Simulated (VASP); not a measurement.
# TiO2 (P4_2/mnm) in VASP: G0W0 quasiparticle levels with PBEsol

Aim: the G0W0 quasiparticle levels of TiO2 with PBEsol.

Program: VASP 6.6.1. These are calculated values, not measurements. Logs are shortened: lines on timing, memory, paths and dates and some standing lists are left out, and cuts for length are marked.

### Step 1. The cell of the first run

The structure is tetragonal, space group P4_2/mnm (No. 136). The conventional cell has a = 4.592 Å, b = 4.592 Å, c = 2.957 Å, α = 90.00°, β = 90.00°, γ = 90.00°. Ti (site symmetry mmm) has 6 O at 1.95 to 1.98 Å within 2.6 Å. O (site symmetry m2m) has 3 Ti at 1.95 to 1.98 Å and 1 O at 2.53 Å within 2.6 Å.

### Step 2. G0W0 quasiparticle levels, PBEsol

The input, POSCAR:

```
TiO2
1.0
    4.5922000000      0.0000000000      0.0000000000
    0.0000000000      4.5922000000      0.0000000000
    0.0000000000      0.0000000000      2.9574000000
Ti O
2 4
Direct
    0.0000000000      0.0000000000      0.0000000000
    0.5000000000      0.5000000000      0.5000000000
    0.3049600000      0.3049600000      0.0000000000
    0.1950400000      0.8049600000      0.5000000000
    0.6950400000      0.6950400000      0.0000000000
    0.8049600000      0.1950400000      0.5000000000
```

The input, INCAR.step1:

```
PREC = Accurate ; ENCUT = 500
EDIFF = 1E-8 ; ISMEAR = 0
SIGMA = 0.01 ; LREAL = False
LASPH = True ; NELM = 80
ALGO = Normal ; LWAVE = True
LCHARG = False ; GGA = PS
```

The input, INCAR.step2:

```
PREC = Accurate ; ENCUT = 500
EDIFF = 1E-8 ; ISMEAR = 0
SIGMA = 0.01 ; LREAL = False
LASPH = True ; NELM = 1
ALGO = Exact ; LWAVE = True
LCHARG = False ; GGA = PS
NBANDS = 116 ; LOPTICS = True
ISTART = 1
```

The input, INCAR.step3:

```
PREC = Accurate ; ENCUT = 500
EDIFF = 1E-8 ; ISMEAR = 0
SIGMA = 0.01 ; LREAL = False
LASPH = True ; ALGO = EVGW0
LWAVE = False ; LCHARG = False
GGA = PS ; NELMGW = 1
NBANDS = 116 ; ENCUTGW = 80.0
NOMEGA = 48 ; PRECFOCK = Fast
ISTART = 1 ; NBANDSGW = 32
```

The input, KPOINTS:

```
Automatic mesh
0
Gamma
  4 4 4
```

Potentials or basis: VASP PAW PBE potentials, release 64 (Ti_sv_GW, O_GW).

On the command line:

```
> cat potpaw_PBE.64/Ti_sv_GW/POTCAR potpaw_PBE.64/O_GW/POTCAR > POTCAR
> cp INCAR.step1 INCAR
> mpirun -np 1 vasp_std > vasp.out
> cp INCAR.step2 INCAR
> mpirun -np 1 vasp_std > vasp.out
> cp INCAR.step3 INCAR
> mpirun -np 1 vasp_std > vasp.out
```

OUTCAR:

```text
PREC = Accurate
   ENCUT = 500
   EDIFF = 1E-8
   ISMEAR = 0
   LREAL = False
   LASPH = True
   GGA = PS
   NELMGW = 1
   ENCUTGW = 80.0
   PRECFOCK = Fast
   ISTART = 1

 ion  position               nearest neighbor table
   1  0.000  0.000  0.000-   4 1.95   6 1.95   4 1.95   6 1.95   5 1.98   3 1.98
   2  0.500  0.500  0.500-   3 1.95   5 1.95   3 1.95   5 1.95   4 1.98   6 1.98
   3  0.305  0.305  0.000-   2 1.95   2 1.95   1 1.98
   4  0.195  0.805  0.500-   1 1.95   1 1.95   2 1.98
   5  0.695  0.695  0.000-   2 1.95   2 1.95   1 1.98
   6  0.805  0.195  0.500-   1 1.95   1 1.95   2 1.98

  LATTYP: Found a simple tetragonal cell.
 ALAT       =     4.5922000000
 C/A-ratio  =     0.6440050520

  Lattice vectors:

 A1 = (   4.5922000000,   0.0000000000,   0.0000000000)
 A2 = (   0.0000000000,   4.5922000000,   0.0000000000)
 A3 = (   0.0000000000,   0.0000000000,   2.9574000000)

Analysis of symmetry for initial positions (statically):
=====================================================================
 Subroutine PRICEL returns:
 Original cell was already a primitive cell.

 Routine SETGRP: Setting up the symmetry group for a
 simple tetragonal supercell.

 Subroutine GETGRP returns: Found 16 space group operations
 (whereof  8 operations were pure point group operations)
 out of a pool of 16 trial point group operations.

The static configuration has the point symmetry D_2h.
 The point group associated with its full space group is D_4h.

Analysis of symmetry for dynamics (positions and initial velocities):
=====================================================================
 Subroutine PRICEL returns:
 Original cell was already a primitive cell.

 Routine SETGRP: Setting up the symmetry group for a
 simple tetragonal supercell.

 Subroutine GETGRP returns: Found 16 space group operations
 (whereof  8 operations were pure point group operations)
 out of a pool of 16 trial point group operations.

The dynamic configuration has the point symmetry D_2h.
 The point group associated with its full space group is D_4h.

 Subroutine INISYM returns: Found 16 space group operations
 (whereof  8 operations are pure point group operations),
 and found     1 'primitive' translations

----------------------------------------------------------------------------------------

                                     Primitive cell

  volume of cell :      62.3665

  direct lattice vectors                    reciprocal lattice vectors
     4.592200000  0.000000000  0.000000000     0.217760550  0.000000000  0.000000000
     0.000000000  4.592200000  0.000000000     0.000000000  0.217760550  0.000000000
     0.000000000  0.000000000  2.957400000     0.000000000  0.000000000  0.338134848

  length of vectors
     4.592200000  4.592200000  2.957400000     0.217760550  0.217760550  0.338134848

  position of ions in fractional coordinates (direct lattice)
     0.000000000  0.000000000  0.000000000
     0.500000000  0.500000000  0.500000000
     0.304960000  0.304960000  0.000000000
     0.195040000  0.804960000  0.500000000
     0.695040000  0.695040000  0.000000000
     0.804960000  0.195040000  0.500000000

  ion indices of the primitive-cell ions
   primitive index   ion index
                 1           1
                 2           2
                 3           3
                 4           4
                 5           5
                 6           6

----------------------------------------------------------------------------------------

 KPOINTS: Automatic mesh

Automatic generation of k-mesh.
 Grid dimensions read from file:
 generate k-points for:    4    4    4

 Generating k-lattice:

  Cartesian coordinates                     Fractional coordinates (reciprocal lattice)
     0.054440138  0.000000000  0.000000000     0.250000000  0.000000000  0.000000000
     0.000000000  0.054440138  0.000000000     0.000000000  0.250000000  0.000000000
     0.000000000  0.000000000  0.084533712     0.000000000  0.000000000  0.250000000

  Length of vectors
     0.054440138  0.054440138  0.084533712

  Shift w.r.t. Gamma in fractional coordinates (k-lattice)
     0.000000000  0.000000000  0.000000000

 Subroutine IBZKPT returns following result:
 ===========================================

 Found     18 irreducible k-points:

 Following reciprocal coordinates:
            Coordinates               Weight
  0.000000  0.000000  0.000000      1.000000
  0.250000  0.000000  0.000000      4.000000
  0.500000  0.000000  0.000000      2.000000
  0.250000  0.250000  0.000000      4.000000
  0.500000  0.250000  0.000000      4.000000
  0.500000  0.500000  0.000000      1.000000
[... 10 lines left out ...]
  0.500000  0.250000  0.500000      4.000000
  0.500000  0.500000  0.500000      1.000000
   k-points           NKPTS =     18   k-points in BZ     NKDIM =     64   number of bands    NBANDS=    116
   number of dos      NEDOS =    301   number of ions     NIONS =      6
   total plane-waves  NPLWV =  31104
   dimension x,y,z NGX =    36 NGY =   36 NGZ =   24
   dimension x,y,z NGXF=    72 NGYF=   72 NGZF=   48
   ions per type =               2   4
   NGX,Y,Z   is equivalent  to a cutoff of  13.03, 13.03, 13.49 a.u.
   NGXF,Y,Z  is equivalent  to a cutoff of  26.07, 26.07, 26.98 a.u.
 SYSTEM =  unknown system
   PREC   = accura    normal or accurate (medium, high low for compatibility)
   ISTART =      1    job   : 0-new  1-cont  2-samecut
   ICHARG =      0    charge: 1-file 2-atom 10-const
   ISPIN  =      1    spin polarized calculation?
   LNONCOLLINEAR =      F non collinear calculations
   LSORBIT =      F    spin-orbit coupling
   LASPH  =      T    aspherical Exc in radial PAW
   ENCUT  =  500.0 eV  36.75 Ry    6.06 a.u.   8.37  8.37  5.39*2*pi/ulx,y,z
   NELM   =     60;   NELMIN=  2; NELMDL=  0     # of ELM steps
   EDIFF  = 0.1E-07   stopping-criterion for ELM
   LREAL  =      F    real-space projection
   EDIFFG = 0.1E-06   stopping-criterion for IOM
   NSW    =      0    number of steps for IOM
   IBRION =     -1    ionic relax: 0-MD 1-quasi-New 2-CG
   NFREE  =      0    steps in history (QN), initial steepest desc. (CG)
   ISIF   =      0    stress and relaxation
   ISYM   =      3    0-nonsym 1-usesym 2-fastsym
   POTIM  = 0.5000    time-step for ionic-motion
   TEBEG  =    0.0;   TEEND  =   0.0 temperature during run
   PSTRESS=    0.0 pullay stress
   NELECT =      48.0000    total number of electrons
   NUPDOWN=      -1.0000    fix difference up-down
   EMIN   =  10.00;   EMAX   =-10.00  energy-range for DOS
   EFERMI =   0.00;   METHOD = LEGACY
   ISMEAR =     0;   SIGMA  =   0.01  broadening in eV -4-tet -1-fermi 0-gaus
   EFERMI_NEDOS =   21; number of points for ismear=-14 and -15
   IALGO  =     38    algorithm
   IMIX   =      4    mixing-type and parameters
     AMIX     =   0.40;   BMIX     =  1.00
     AMIX_MAG =   1.60;   BMIX_MAG =  1.00
  volume/ion in A,a.u.               =      10.39        70.15
  Fermi-wavevector in a.u.,A,eV,Ry     =   1.500277  2.835112 30.624403  2.250830
  Thomas-Fermi vector in A             =   2.611798
   LORBIT       =      0    0 simple, 1 ext, 2 COOP (PROOUT), +10 PAW based schemes
   GGA     = PS    functional components
   LHFCALC =     T    Hartree Fock is set to
   PRECFOCK=fast      Normal, Fast or Accurate (Low or Medium for compatibility)
   ENCUT4O =  -1.0   cutoff for four orbital integrals eV
   NKREDX  =     1    reduce k-point grid by
   NKREDY  =     1    reduce k-point grid by
   NKREDZ  =     1    reduce k-point grid by
   AEXX    =    1.0000 exact exchange contribution
   HFSCREEN=    0.0000 screening length (either q_TF or 0.3 A-1)
   HFSCREENC=   0.0000 screening length for correlation (either q_TF or 0.3 A-1)
   ENCUTFOCK=  -1.0 apply spherical cutoff to Coloumb kernel
   IVDW    =     0    specifies the selected vdW correction
   LEPSILON=     F    determine dielectric tensor
   LRPA    =     F    only Hartree local field effects (RPA)
   LRPAFORCE           =     F    calculate RPA forces
   ENCUTGW             =  80.0    cutoff for response function in eV
   ENCUTGWSOFT         =  64.0    soft cutoff for Coulomb kernel in GW response function in eV
   ENCUTLF             =  -1.0    cutoff for local field effects
   NELMGW              =     1    number of iterations in solving QP/BSE equation
   NELMHF              =     1    number of iterations in the inner HF iteration
   NKREDLFX            =     1    NKREDLFY  =   1   NKREDLFZ  =   1
 non-spin polarized calculation
 Gauss-broadening in eV      SIGMA  =   0.01
  energy-cutoff  :      500.00
  volume of cell :       62.37
 maximum number of plane-waves:      1612
 NGX is ok and might be reduce to    36
  NGX = 18; NGY = 18; NGZ = 12
   NGX = 17   NGY = 17   NGZ = 11
 maximum number of plane-waves:       116
 NGX is ok and might be reduce to    14

 QP shifts <psi_nk| G(iteration)W_0 |psi_nk>: iteration 1
 for sc-GW calculations column KS-energies equals QP-energies in previous step
 and V_xc(KS)=  KS-energies - (<T + V_ion + V_H > + <T+V_H+V_ion>^1  + <V_x>^1)

 k-point   1 :       0.0000    0.0000    0.0000
  band No.  KS-energies  QP-energies   sigma(KS)   V_xc(KS)     V^pw_x(r,r')   Z            occupation Imag(sigma)

      1     -51.8841     -54.2165     -28.5771     -24.6932     -41.6251       0.6005       2.0000       1.6519
      2     -51.8661     -54.2025     -28.5691     -24.7117     -41.6319       0.6057       2.0000       1.6417
      3     -28.3188     -29.2830     -25.3112     -23.8270     -34.5183       0.6496       2.0000       1.1888
      4     -28.3188     -29.2830     -25.3112     -23.8270     -34.5183       0.6496       2.0000       1.1888
      5     -28.1476     -29.1388     -25.5204     -24.0211     -34.5585       0.6611       2.0000       1.0952
      6     -28.1476     -29.1388     -25.5204     -24.0211     -34.5585       0.6611       2.0000       1.0952
[... 24 lines left out ...]
     31       9.3322      11.2121     -19.1026     -21.8477     -12.3045       0.6848       0.0000      -0.7213
     32      11.4113      13.3698     -20.1476     -22.9344     -14.3229       0.7028       0.0000      -0.6384

 k-point   2 :       0.2500    0.0000    0.0000
  band No.  KS-energies  QP-energies   sigma(KS)   V_xc(KS)     V^pw_x(r,r')   Z            occupation Imag(sigma)

      1     -51.8814     -54.2151     -28.5760     -24.6959     -41.6262       0.6015       2.0000       1.6502
      2     -51.8688     -54.2058     -28.5704     -24.7092     -41.6311       0.6053       2.0000       1.6431
      3     -28.2985     -29.2681     -25.3405     -23.8525     -34.5215       0.6516       2.0000       1.1753
      4     -28.2985     -29.2681     -25.3405     -23.8525     -34.5215       0.6516       2.0000       1.1753
      5     -28.1704     -29.1526     -25.4871     -23.9903     -34.5508       0.6562       2.0000       1.1107
      6     -28.1704     -29.1526     -25.4871     -23.9903     -34.5508       0.6562       2.0000       1.1107
[... 24 lines left out ...]
     31       9.6429      11.6229     -19.4585     -22.2199     -13.8584       0.7170       0.0000      -0.4677
     32      11.2198      13.1922     -19.9042     -22.6923     -14.2917       0.7074       0.0000      -0.5776

 k-point   3 :       0.5000    0.0000    0.0000
  band No.  KS-energies  QP-energies   sigma(KS)   V_xc(KS)     V^pw_x(r,r')   Z            occupation Imag(sigma)

      1     -51.8752     -54.2071     -28.5731     -24.7027     -41.6287       0.6025       2.0000       1.6465
      2     -51.8752     -54.2071     -28.5731     -24.7027     -41.6287       0.6025       2.0000       1.6465
      3     -28.2652     -29.2420     -25.3966     -23.9007     -34.5279       0.6530       2.0000       1.1480
      4     -28.2652     -29.2420     -25.3966     -23.9007     -34.5279       0.6530       2.0000       1.1480
      5     -28.2064     -29.1788     -25.4260     -23.9367     -34.5393       0.6529       2.0000       1.1403
      6     -28.2064     -29.1788     -25.4260     -23.9367     -34.5393       0.6529       2.0000       1.1403
[... 24 lines left out ...]
     31      10.8694      12.8450     -19.8742     -22.6700     -14.0476       0.7066       0.0000      -0.5879
     32      10.8694      12.8450     -19.8742     -22.6700     -14.0476       0.7066       0.0000      -0.5879

 k-point   4 :       0.2500    0.2500    0.0000
  band No.  KS-energies  QP-energies   sigma(KS)   V_xc(KS)     V^pw_x(r,r')   Z            occupation Imag(sigma)
[... 463 lines left out ...]
     31       9.6348      11.6793     -19.5207     -22.3867     -13.6353       0.7134       0.0000      -0.4719
     32      10.6229      12.5606     -19.5195     -22.2534     -13.5939       0.7087       0.0000      -0.5776

 k-point  17 :       0.5000    0.2500    0.5000
  band No.  KS-energies  QP-energies   sigma(KS)   V_xc(KS)     V^pw_x(r,r')   Z            occupation Imag(sigma)

      1     -51.8329     -54.2055     -28.5988     -24.7377     -41.6472       0.6145       2.0000       1.6337
      2     -51.8329     -54.2055     -28.5988     -24.7377     -41.6472       0.6145       2.0000       1.6337
      3     -28.5636     -29.5915     -25.2548     -23.6920     -34.5057       0.6577       2.0000       1.3228
      4     -28.5636     -29.5915     -25.2548     -23.6920     -34.5057       0.6577       2.0000       1.3228
      5     -28.1647     -29.1430     -25.4798     -23.9919     -34.5524       0.6575       2.0000       1.1162
      6     -28.1647     -29.1430     -25.4798     -23.9919     -34.5524       0.6575       2.0000       1.1162
[... 24 lines left out ...]
     31       9.9975      12.0061     -19.6066     -22.4424     -13.7589       0.7083       0.0000      -0.4931
     32       9.9975      12.0061     -19.6066     -22.4424     -13.7589       0.7083       0.0000      -0.4931

 k-point  18 :       0.5000    0.5000    0.5000
  band No.  KS-energies  QP-energies   sigma(KS)   V_xc(KS)     V^pw_x(r,r')   Z            occupation Imag(sigma)

      1     -51.8329     -54.2071     -28.5988     -24.7378     -41.6471       0.6149       2.0000       1.6336
      2     -51.8329     -54.2071     -28.5988     -24.7378     -41.6471       0.6149       2.0000       1.6336
      3     -28.5575     -29.5906     -25.2688     -23.7019     -34.5081       0.6593       2.0000       1.3200
      4     -28.5575     -29.5906     -25.2688     -23.7019     -34.5081       0.6593       2.0000       1.3200
      5     -28.1710     -29.1405     -25.4628     -23.9812     -34.5493       0.6544       2.0000       1.1193
      6     -28.1710     -29.1405     -25.4628     -23.9812     -34.5493       0.6544       2.0000       1.1193
[... 24 lines left out ...]
     31      10.6828      12.6396     -19.6686     -22.4287     -13.8508       0.7089       0.0000      -0.5647
     32      10.6828      12.6396     -19.6686     -22.4287     -13.8508       0.7089       0.0000      -0.5647
```

Wall time 45 min (1 thread of Intel Xeon 8259CL, shared host); peak memory 1.1 GiB.

What came out:

```
Quasiparticle gap                                   : 3.62 eV
Least direct quasiparticle gap                      : 3.70 eV
Band gap of the starting levels on the mesh         : 1.85 eV
Least direct gap of the starting levels on the mesh : 1.85 eV
```

Caveat: the k points lie up to 0.53 Å⁻¹ apart; screening cutoff and mesh are small and nothing is extrapolated, so the quasiparticle values aren't converged.

A second look at the settings:

The output of the VASP run above holds a warning:

```
Automatic setting of frequency mesh for GW failed. Frequency mesh
properly not suitable for determining QP energies. Consider
increasing number of kpoints.
```

The frequency grid, with NOMEGA = 48 and OMEGAMAX left to VASP, is too coarse for a Kohn–Sham gap of 1.85 eV. The warning speaks of k-points, but it appears when OMEGAMAX/NOMEGA is more than about half the Kohn–Sham gap, and a denser frequency grid ends it on the same k mesh.

The run was repeated with these lines in the INCAR, and nothing else changed:

```
NOMEGA = 96
OMEGAMAX = 30
```

The warning no longer appears. A third run, with NOMEGA = 192, tests whether that is enough.

|  | first run | second run | third run |
| --- | --- | --- | --- |
| quasiparticle gap (eV) | 3.62 | 3.41 | 3.40 |
| least direct quasiparticle gap (eV) | 3.70 | 3.49 | 3.47 |

The coarse grid made the gap 0.21 eV wider than the second run's. Refining further moves it by only 0.01 eV, so about 3.40 eV is the value to keep from these settings. The k mesh, the bands and the response cutoff are unchanged, so this says nothing about their convergence.

All runs used VASP 6.6.1, the later ones in a build with local bug fixes that don't change this comparison. The second took 16 min on one core of an Intel Xeon 6975P-C, on a shared host.
